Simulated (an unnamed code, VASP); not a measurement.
# HfO2 in two plane-wave programs, part 2 of 2

One calculation is typed for both programs; each brings its own data sets. How far apart do they land? Of the first pair: The structure shown is the start of the unnamed-code relaxation below; VASP solves that cell, so the two are compared at the walk's first step.

VASP 6.6.1 and the unnamed code.

So far. Step 5 (unnamed code: relaxation, PBE): This is the run of step 2 again, met here at its other cell.

## 6. VASP: single point, PBE, relaxed cell, pair 2

Level of this step: PBE; plane waves and PAW (Hf_pv, O) (VASP).

The same cell, functional, mesh and smearing now go to VASP, with its own data sets.

INCAR reads:

```
SYSTEM = HfO2
PREC = Accurate
ENCUT = 520
EDIFF = 1E-06
NELM = 120
ISMEAR = 0
SIGMA = 0.02
LREAL = .FALSE.
ALGO = Normal
GGA = PE
NBANDS = 17
LASPH = .TRUE.
LORBIT = 11
LWAVE = .FALSE.
LCHARG = .FALSE.
ISIF = 2
LDIPOL = .TRUE.
IDIPOL = 3
DIPOL = 0.5 0.5 0.353
LVHAR = .TRUE.
GGA_COMPAT = .FALSE.
EFERMI = MIDGAP
NELMDL = -8
KPAR = 2
```

POSCAR reads:

```
HfO2
1.0
    3.2523832784      0.0000000000      0.0000000000
   -1.6261916392      2.8166465420      0.0000000000
    0.0000000000      0.0000000000     28.3080000000
Hf O
1 2
Direct
    0.0000000000      0.0000000000      0.3532570298
    0.3333333333      0.6666666667      0.3875245385
    0.6666666667      0.3333333333      0.3189895211
```

KPOINTS reads:

```
Automatic mesh
0
Gamma
9 9 1
0 0 0
```

The projector-augmented-wave data sets are Hf_pv and O (PBE family, release 64).

Run with:

```
$ mpirun -np 2 vasp_std
```

Numbers of over 12 decimals in the logs are rounded to 6 here.

The log of the run:

```text
[... set-up lines as in an earlier step ...]
 entering main loop
       N       E                     dE             d eps       ncg     rms          rms(c)
DAV:   1     0.154201333236E+03    0.15420E+03   -0.10147E+04   504   0.956E+02
DAV:   2    -0.114768671486E+02   -0.16568E+03   -0.15761E+03   578   0.213E+02
DAV:   3    -0.350005157755E+02   -0.23524E+02   -0.23453E+02   483   0.870E+01
DAV:   4    -0.354156456142E+02   -0.41513E+00   -0.41417E+00   605   0.129E+01
[...]
DAV:  24    -0.298347117144E+02   -0.20201E-05   -0.62255E-08   500   0.873E-04    0.389E-04
DAV:  25    -0.298347132588E+02   -0.15444E-05   -0.94948E-09   427   0.448E-04    0.259E-04
DAV:  26    -0.298347136898E+02   -0.43094E-06   -0.28597E-09   387   0.243E-04
   1 F= -.29834714E+02 E0= -.29834714E+02  d E =0.000000E+00
```

OUTCAR, selected parts (step 6):

```text
  Total       -0.7849158     -0.7849158     -0.4444605      0.0000000     -0.0000000      0.0000000
  in kB       -4.8494265     -4.8494265     -2.7459997      0.0000000     -0.0000000      0.0000000
  external PRESSURE =      -4.1482842 kB  Pullay stress =       0.0000000 kB

 POSITION                                       TOTAL-FORCE (eV/Angst)
 -----------------------------------------------------------------------------------
      0.00000      0.00000     10.00000         0.000000      0.000000      0.000000
     -0.00000      1.87776     10.97004         0.000000     -0.000000     -0.205099
      1.62619      0.93888      9.02996        -0.000000      0.000000      0.205099
 -----------------------------------------------------------------------------------
    total drift:                                0.000000     -0.000000      0.000001

  FREE ENERGIE OF THE ION-ELECTRON SYSTEM (eV)
  ---------------------------------------------------
  free  energy   TOTEN  =       -29.8347136898 eV

  energy  without entropy=      -29.8347136898  energy(sigma->0) =      -29.83471369

[... 1 part as in an earlier step ...]

[... 2 further parts left out ...]
[key lines of the parts left out:]
E-fermi :  -4.0554
```

The run ends at a pressure of -0.41 GPa, with forces up to 0.21 eV/Å.

## 7. Differences

What differs besides the data sets and the points named for the pairs above, as far as they apply: the data sets hold 38 valence electrons in the unnamed code (on its PAW soft_1 files) and 22 in VASP. Total energies have different zeros and are not compared.

Compared:

| quantity | unnamed code | VASP | difference |
| --- | --- | --- | --- |
| gap on the k mesh (eV) | 4.871 | 4.875 | -0.004 |

Forces (eV/Å; atoms numbered as in POSCAR):

| atom | unnamed code x, y, z | VASP x, y, z |
| --- | --- | --- |
| Hf1 | 0.000, 0.000, 0.000 | 0.000, 0.000, 0.000 |
| O2 | 0.000, 0.000, 0.000 | 0.000, 0.000, -0.205 |
| O3 | 0.000, 0.000, 0.000 | 0.000, 0.000, 0.205 |

The forces differ by 97 meV/Å r.m.s., where the r.m.s. force is 0.000 eV/Å in the unnamed code and 0.097 eV/Å in VASP: the atoms lie near their places of rest in the unnamed code, so a percentage would say little (all taken over all components). A gap on the mesh is an upper bound, since the band edges may lie between its points; neither run holds spin-orbit coupling, which can move the band edges of a compound of Hf. Where the cell holds vacuum, a pressure given here is an average over it and none of the material.

## 8. The unnamed code: relaxation, PBE

This run makes the geometry at which the two programs are then compared.

The structure compared here is the end of the unnamed-code relaxation.

input.yaml reads:

```yaml
crystal:
  lattice:
    - [3.24, 0.0, 0.0]
    - [-1.62, 2.80592, 0.0]
    - [0.0, 0.0, 20.0]
  atoms:
    - { symbol: Hf, position: [0.0, 0.0, 0.5] }
    - { symbol: O, position: [0.333333, 0.666667, 0.55635] }
    - { symbol: O, position: [0.666667, 0.333333, 0.44365] }
  periodic: [true, true, false]
kpoints:
  mp_grid: { grid: [9, 9, 1] }
hamiltonian:
  xc: pbe
  pseudopotentials: { kind: paw, paw: { folder: soft_1 } }
scf:
  occupations: { method: gaussian, width: 0.1 }
output:
  forces: true
  stress: true
  eigenvalues: true
relax:
  adjacent_minimum: "off"
  f_tol: 0.05
  max_steps: 80
  cell: { stress_2d_tol: 0.02 }
```

Run with:

```
$ dft run input.yaml --threads 4 --pin off --max-ram 16384MiB --backend cpu --events-out ev --progress --plain --runs-dir out
```

The log of the run:

```text
[...]
--- Band table (eV; the first three rows and the last of 12) ---
[...]
--- Relaxed structure (6 steps of the walk, 6 accepted, 2 SCFs on fresh bases) ---
[...]
cell:  # Å, volume = 259.3243 Å³
    - [3.252383, 0.0, 0]
    - [-1.626192, 2.816647, 0]
    - [0, 0, 28.308]
  atoms:
    - { symbol: Hf, position: [0, 0, 0.353257] }
    - { symbol: O, position: [0.333333, 0.666667, 0.387525] }
    - { symbol: O, position: [0.666667, 0.333333, 0.318990] }
[key lines of the parts left out:]
SCF converged after 7 iterations
Free energy (F): -16861.842068 eV
Fermi energy:    -5.418576 eV
P = ½ c Tr σ = 0.0007 N/m
```

The job ended after 14 s (4 threads of Arm Neoverse V1, shared host; peak memory 0.57 GiB).

## 9. VASP: single point, PBE, relaxed cell, pair 3

The same cell, functional, mesh and smearing now go to VASP, with its own data sets.

Changes to INCAR since step 6:

```diff
@@ -6,3 +6,3 @@
 ISMEAR = 0
-SIGMA = 0.02
+SIGMA = 0.1
 LREAL = .FALSE.
```

POSCAR is that of step 6.

KPOINTS is that of step 6.

Run with:

```
$ mpirun -np 2 vasp_std
```

The log of the run:

```text
[... set-up lines as in an earlier step ...]
 entering main loop
       N       E                     dE             d eps       ncg     rms          rms(c)
DAV:   1     0.154191236546E+03    0.15419E+03   -0.10147E+04   504   0.956E+02
DAV:   2    -0.114768671486E+02   -0.16567E+03   -0.15771E+03   578   0.213E+02
[... 24 cycles as in an earlier step ...]
   1 F= -.29834714E+02 E0= -.29834714E+02  d E =0.000000E+00
```

From OUTCAR (step 9):

```text
[... 6 parts as in an earlier step ...]

[... 1 further part left out ...]
[key lines of the parts left out:]
E-fermi :  -4.0554
```

The run ends at a pressure of -0.41 GPa, with forces up to 0.21 eV/Å.

## 10. Comparison

What differs besides the data sets and the points named for the pairs above, as far as they apply: the data sets hold 38 valence electrons in the unnamed code (on its PAW soft_1 files) and 22 in VASP; the unnamed code takes its cutoff from its data sets, VASP runs at 520 eV. Total energies have different zeros and are not compared.

Both answers:

| quantity | unnamed code | VASP | difference |
| --- | --- | --- | --- |
| gap on the k mesh (eV) | 4.871 | 4.875 | -0.004 |

Forces (eV/Å; atoms numbered as in POSCAR):

| atom | unnamed code x, y, z | VASP x, y, z |
| --- | --- | --- |
| Hf1 | 0.000, 0.000, 0.000 | 0.000, 0.000, 0.000 |
| O2 | 0.000, 0.000, 0.000 | 0.000, 0.000, -0.205 |
| O3 | 0.000, 0.000, 0.000 | 0.000, 0.000, 0.205 |

The forces differ by 97 meV/Å r.m.s., where the r.m.s. force is 0.000 eV/Å in the unnamed code and 0.097 eV/Å in VASP: the atoms lie near their places of rest in the unnamed code, so a percentage would say little (all taken over all components). A gap on the mesh is an upper bound, since the band edges may lie between its points; neither run holds spin-orbit coupling, which can move the band edges of a compound of Hf. Where the cell holds vacuum, a pressure given here is an average over it and none of the material.

## 11. Summary of results

- r.m.s. force difference (single point, PBE, start cell, pair 1): 97 meV/Å
- r.m.s. force difference (single point, PBE, relaxed cell, pair 2): 97 meV/Å
- r.m.s. force difference (single point, PBE, relaxed cell, pair 3): 97 meV/Å

**Reading.** The r.m.s. force difference is 97 meV/Å (single point, PBE, start cell, pair 1), beyond the 12 meV/Å picked in this series as the mark of a large difference. The data sets hold unlike numbers of valence electrons (38 in the unnamed code and 22 in VASP), so part of the differences may come from the potentials. What causes the difference of the single point, PBE, start cell, pair 1 pair stays open here. What causes the difference of the single point, PBE, relaxed cell, pair 2 pair stays open here. What causes the difference of the single point, PBE, relaxed cell, pair 3 pair stays open here. Pairs 2 and 3 hold one cell, so they aren't independent. 4 further pairs of this series are not shown here. How closely two codes agree says nothing of how well the functional describes the real material.

[Lines on the potential files, build, host, timing and source positions are cut from VASP's logs without a mark.]

[Logs are printed without paths, hosts, clocks, repeated set-up lines and the standing remarks that a program may print on its own settings, such as how far it seeks lower states.]

[Hosts, paths, dates, database ids (printed as entryN), source tags and the programs' standing remarks are cut or masked in the printed files.]

[VASP runs that did not converge can be left out without a line of their own.]
